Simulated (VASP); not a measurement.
# GaN (F-43m) in VASP: further runs, part 2 of 2

VASP 6.6.1. The steps go on from the part before.

## Step 4: Dielectric tensor, r2SCAN

The input, INCAR:

```
SYSTEM = GaN
PREC = Accurate
ENCUT = 520
EDIFF = 1E-8
ISMEAR = 0
SIGMA = 0.01
LREAL = .False.
LASPH = .True.
NELM = 60
ALGO = Normal
ISIF = 2
LWAVE = .False.
LCHARG = .False.
METAGGA = R2SCAN
LMIXTAU = .True.
LCALCEPS = .True.
```

The input, KPOINTS:

```
regular mesh
0
Gamma
  10 10 10
  0 0 0
```

The input, POSCAR:

```
GaN
1.0
    0.0000000000      2.2535006075      2.2535006075
    2.2535006075      0.0000000000      2.2535006075
    2.2535006075      2.2535006075      0.0000000000
Ga N
1 1
Direct
    0.0000000000      0.0000000000      0.0000000000
    0.2500000000      0.2500000000      0.2500000000
```

Potentials or basis: VASP PAW PBE potentials, release 64 (Ga_d, N).

On the command line:

```
$ cat potpaw_PBE.64/Ga_d/POTCAR potpaw_PBE.64/N/POTCAR > POTCAR
$ mpirun -np 1 vasp_std > vasp.out
```

OUTCAR:

```text
SYSTEM = GaN
   PREC = Accurate
   ENCUT = 520
   EDIFF = 1E-8
   ISMEAR = 0
   LREAL = .False.
   LASPH = .True.
   NELM = 60
   ISIF = 2
   METAGGA = R2SCAN

 ion  position               nearest neighbor table
   1  0.000  0.000  0.000-   2 1.95   2 1.95   2 1.95   2 1.95
   2  0.250  0.250  0.250-   1 1.95   1 1.95   1 1.95   1 1.95

  LATTYP: Found a face centered cubic cell.
 ALAT       =     4.5070012150

  Lattice vectors:

 A1 = (   0.0000000000,   2.2535006075,   2.2535006075)
 A2 = (   2.2535006075,   0.0000000000,   2.2535006075)
 A3 = (   2.2535006075,   2.2535006075,   0.0000000000)

Analysis of symmetry for initial positions (statically):
=====================================================================
 Subroutine PRICEL returns:
 Original cell was already a primitive cell.

 Routine SETGRP: Setting up the symmetry group for a
 face centered cubic supercell.

 Subroutine GETGRP returns: Found 24 space group operations
 (whereof 24 operations were pure point group operations)
 out of a pool of 48 trial point group operations.

The static configuration has the point symmetry T_d .

Analysis of symmetry for dynamics (positions and initial velocities):
=====================================================================
 Subroutine PRICEL returns:
 Original cell was already a primitive cell.

 Routine SETGRP: Setting up the symmetry group for a
 face centered cubic supercell.

 Subroutine GETGRP returns: Found 24 space group operations
 (whereof 24 operations were pure point group operations)
 out of a pool of 48 trial point group operations.

The dynamic configuration has the point symmetry T_d .

 Subroutine INISYM returns: Found 24 space group operations
 (whereof 24 operations are pure point group operations),
 and found     1 'primitive' translations

----------------------------------------------------------------------------------------

                                     Primitive cell

  volume of cell :      22.8877

  direct lattice vectors                    reciprocal lattice vectors
     0.000000000  2.253500607  2.253500607    -0.221877020  0.221877020  0.221877020
     2.253500607  0.000000000  2.253500607     0.221877020 -0.221877020  0.221877020
     2.253500607  2.253500607  0.000000000     0.221877020  0.221877020 -0.221877020

  length of vectors
     3.186931122  3.186931122  3.186931122     0.384302272  0.384302272  0.384302272

  position of ions in fractional coordinates (direct lattice)
     0.000000000  0.000000000  0.000000000
     0.250000000  0.250000000  0.250000000

  ion indices of the primitive-cell ions
   primitive index   ion index
                 1           1
                 2           2

----------------------------------------------------------------------------------------

 KPOINTS: regular mesh

Automatic generation of k-mesh.
 Grid dimensions read from file:
 generate k-points for:   10   10   10

 Generating k-lattice:

  Cartesian coordinates                     Fractional coordinates (reciprocal lattice)
    -0.022187702  0.022187702  0.022187702     0.100000000  0.000000000  0.000000000
     0.022187702 -0.022187702  0.022187702     0.000000000  0.100000000  0.000000000
     0.022187702  0.022187702 -0.022187702     0.000000000  0.000000000  0.100000000

  Length of vectors
[... 82 lines left out ...]
   AEXX    =    0.0000 exact exchange contribution
   IVDW    =     0    specifies the selected vdW correction
   LEPSILON=     F    determine dielectric tensor
   LRPA    =     F    only Hartree local field effects (RPA)
   LRPA       =     F
 non-spin polarized calculation
 Gauss-broadening in eV      SIGMA  =   0.01
  energy-cutoff  :      520.00
  volume of cell :       22.89
 maximum number of plane-waves:       636
   NGX = 11   NGY = 11   NGZ = 11

 Total electronic dipole moment: p[elc]=(    -0.00002    -0.00002    -0.00002 ) |e| Angst

 number of electron      18.0000004 magnetization

 Free energy of the ion-electron system (eV)
  ---------------------------------------------------
  ext. energy  EPLUGINS =         0.00000000
  ---------------------------------------------------
  free energy    TOTEN  =       -21.89696621 eV

  energy without entropy =      -21.89696621  energy(sigma->0) =      -21.89696621

 E-fermi :   5.0595     XC(G=0): -12.6348

 val. band max:        5.0165962655   @ k =   0.0000   0.0000   0.0000
 cond. band min:   10000.0000000000   @ k =   0.0000   0.0000   0.0000
 fundamental gap:   9994.9834037345
 Fermi energy:         5.0594686366

 k-point     1 :       0.0000    0.0000    0.0000
  band No.  band energies     occupation
      1     -11.7141      2.00000
      2      -8.8145      2.00000
      3      -8.8141      2.00000
      4      -8.8137      2.00000
      5      -8.4636      2.00000
      6      -8.4636      2.00000
      7       5.0163      2.00000
      8       5.0165      2.00000
      9       5.0166      2.00000
     10   10000.0000      0.00000
     11   10000.0000      0.00000
     12   10000.0000      0.00000
     13   10000.0000      0.00000
[... 354 lines left out ...]
  band No.  band energies     occupation
      1     -10.6695      2.00000
      2      -8.6606      2.00000
      3      -8.5786      2.00000
      4      -8.5761      2.00000
      5      -8.4018      2.00000
      6      -7.6394      2.00000
      7      -0.1060      2.00000
      8       2.4843      2.00000
      9       2.8039      2.00000
     10   10000.0000      0.00000
     11   10000.0000      0.00000
     12   10000.0000      0.00000
     13   10000.0000      0.00000

 [... further k-points ...]

------------------------ aborting loop because EDIFF is reached ----------------------------------------

            Ionic dipole moment: p[ion]=(     5.63375     5.63375     5.63375 ) |e| Angst

 Total electronic dipole moment: p[elc]=(    -0.00002    -0.00002     0.00562 ) |e| Angst

 MACROSCOPIC STATIC DIELECTRIC TENSOR (including local field effects)
 ------------------------------------------------------
           5.456190     0.000000    -0.000000
           0.000000     5.456190     0.000000
          -0.000000     0.000000     5.456190
 ------------------------------------------------------

 PIEZOELECTRIC TENSOR (including local field effects) (e Angst)
          XX          YY          ZZ          XY          YZ          ZX
  --------------------------------------------------------------------------------
  x    -0.00000     0.00000     0.00000    -0.00000    -1.43446     0.00000
  y    -0.00000    -0.00000    -0.00000    -0.00000    -0.00000    -1.43446
  z    -0.00000    -0.00000    -0.00000    -1.43446     0.00000     0.00000

 PIEZOELECTRIC TENSOR (including local field effects) (C/m^2)
          XX          YY          ZZ          XY          YZ          ZX
  --------------------------------------------------------------------------------
  x    -0.00000     0.00000     0.00000    -0.00000    -1.00414     0.00000
  y    -0.00000    -0.00000    -0.00000    -0.00000    -0.00000    -1.00414
  z    -0.00000    -0.00000    -0.00000    -1.00414     0.00000     0.00000

 BORN EFFECTIVE CHARGES (including local field effects) (in |e|, cummulative output)
 ---------------------------------------------------------------------------------
 ion    1
    1     2.66833     0.00000     0.00000
    2     0.00000     2.66833     0.00000
    3     0.00000     0.00000     2.66833
 ion    2
    1    -2.66833    -0.00000    -0.00000
    2    -0.00000    -2.66833    -0.00000
    3    -0.00000    -0.00000    -2.66833

  FORCE on cell =-STRESS in cart. coord.  units (eV):
  Direction    XX          YY          ZZ          XY          YZ          ZX
  --------------------------------------------------------------------------------------
  -------------------------------------------------------------------------------------
  Total       -0.0131321     -0.0131321     -0.0131321     -0.0000000     -0.0000000     -0.0000000
  in kB       -0.9192684     -0.9192684     -0.9192684     -0.0000000     -0.0000000     -0.0000000
  external PRESSURE =      -0.9192684 kB  Pullay stress =       0.0000000 kB

 VOLUME and BASIS-vectors are now :
 -----------------------------------------------------------------------------
  energy-cutoff  :      520.00
  volume of cell :       22.89
      direct lattice vectors                 reciprocal lattice vectors
     0.000000000  2.253500607  2.253500607    -0.221877020  0.221877020  0.221877020
     2.253500607  0.000000000  2.253500607     0.221877020 -0.221877020  0.221877020
     2.253500607  2.253500607  0.000000000     0.221877020  0.221877020 -0.221877020

 POSITION                                       TOTAL-FORCE (eV/Angst)
 -----------------------------------------------------------------------------------
      0.00000      0.00000      0.00000        -0.000000     -0.000000     -0.000000
      1.12675      1.12675      1.12675         0.000000      0.000000      0.000000
 -----------------------------------------------------------------------------------
    total drift:                                0.000009      0.000009      0.000009

  FREE ENERGIE OF THE ION-ELECTRON SYSTEM (eV)
  ---------------------------------------------------
  free  energy   TOTEN  =       -21.8969662146 eV

  energy  without entropy=      -21.8969662146  energy(sigma->0) =      -21.89696621
```

Wall time 50 min (1 thread of Intel Xeon 8259CL, shared host); peak memory 0.47 GiB.

Results:

```yaml
Band_gap_on_the_k_mesh: 2.12 eV
Electronic_dielectric_tensor_diagonal: 5.46
Born_charges_mean_of_the_diagonal: Ga +2.67; N -2.67 e
```

Levels at points of the mesh, in eV from the valence-band top:
| k point | band 7 | band 8 | band 9 | band 10 | band 11 | band 12 |
| --- | --- | --- | --- | --- | --- | --- |
| (0.00, 0.00, 0.00) | 0.00 | 0.00 | 0.00 | 2.12 | 11.00 | 11.00 |
| (0.50, 0.00, 0.00) | -7.16 | -1.00 | -1.00 | 5.16 | 9.44 | 11.00 |
| (0.50, 0.50, 0.00) | -6.22 | -2.78 | -2.78 | 3.77 | 7.24 | 12.58 |

Electronic dielectric tensor:
```
5.46 0.00 0.00
0.00 5.46 0.00
0.00 0.00 5.46
```

Born effective charge tensors (e):
atom 1, Ga
```
2.67 0.00 0.00
0.00 2.67 0.00
0.00 0.00 2.67
```
atom 2, N
```
-2.67  0.00  0.00
 0.00 -2.67  0.00
 0.00  0.00 -2.67
```

Dipole moments of the cell (e·Å, modulo the quantum; the electronic one includes what the last applied field induces): ionic 5.634, 5.634, 5.634; electronic 0.000, 0.000, 0.006

Caveat: the PAW data sets were made with another functional, which shifts forces and pressure a little.

## Step 5: The runs side by side

```csv
task,level,potentials or basis,k mesh,cutoff (eV),ions in elastic constants,gap on the mesh (eV)
dielectric tensor,LDA,"VASP PAW LDA potentials, release 64 (Ga_d, N)",10 × 10 × 10,520,-,1.75
elastic constants,PBEsol,"VASP PAW PBE potentials, release 64 (Ga_d, N)",9 × 9 × 9,600,relaxed,-
dielectric tensor,r2SCAN,"VASP PAW PBE potentials, release 64 (Ga_d, N)",10 × 10 × 10,520,-,2.12
```

Alike in all rows: no spin polarisation; cell as given; smearing gaussian 0.01 eV.

Caveats: the PAW data sets were made with another functional, which shifts forces and pressure a little (at least some runs); the cell is under stress, which shifts elastic constants (at least some runs).

Total energies depend on the potentials used, so only differences within one code and one set of settings carry meaning.

Where the log of VASP gives a gap of about 10000 eV, its empty bands hold a placeholder energy. The results here don't use that gap.

Follow-up:

The output of one of the VASP runs behind these results (GaN, r2SCAN, 10×10×10 mesh) holds a warning:

```
One or more components of EFIELD_PEAD are too large for comfort. In
all probability, you are too near to the onset of Zener tunneling.
Possible SOLUTIONS:
) Choose a smaller electric field.
) Use a less dense grid of k-points.
```

The finite field is too strong for this gap and k mesh. Near the onset of Zener tunnelling the polarised state is no longer stable, and the response needn't be linear. A weaker field also needs a tight EDIFF, as the signal shrinks with it.

The run was repeated with this line in the INCAR, and nothing else changed:

```
EFIELD_PEAD = 0.002 0.002 0.002
```

The warning no longer appears.

|  | first run | second run |
| --- | --- | --- |
| electronic dielectric constant, mean of the diagonal | 5.46 | 5.41 |
| largest Born charge in size, mean of the diagonal (e) | 2.67 | 2.73 |

With the change the largest Born charge rises by 0.06 e. The weaker field's signal is nearer the noise of the electronic convergence, so the difference is a guide to the uncertainty rather than a correction.

Both runs used VASP 6.6.1, the later one in a build with local bug fixes that don't change this comparison. The second took 25 min on one core of an Intel Xeon Platinum 8375C, on a shared host.
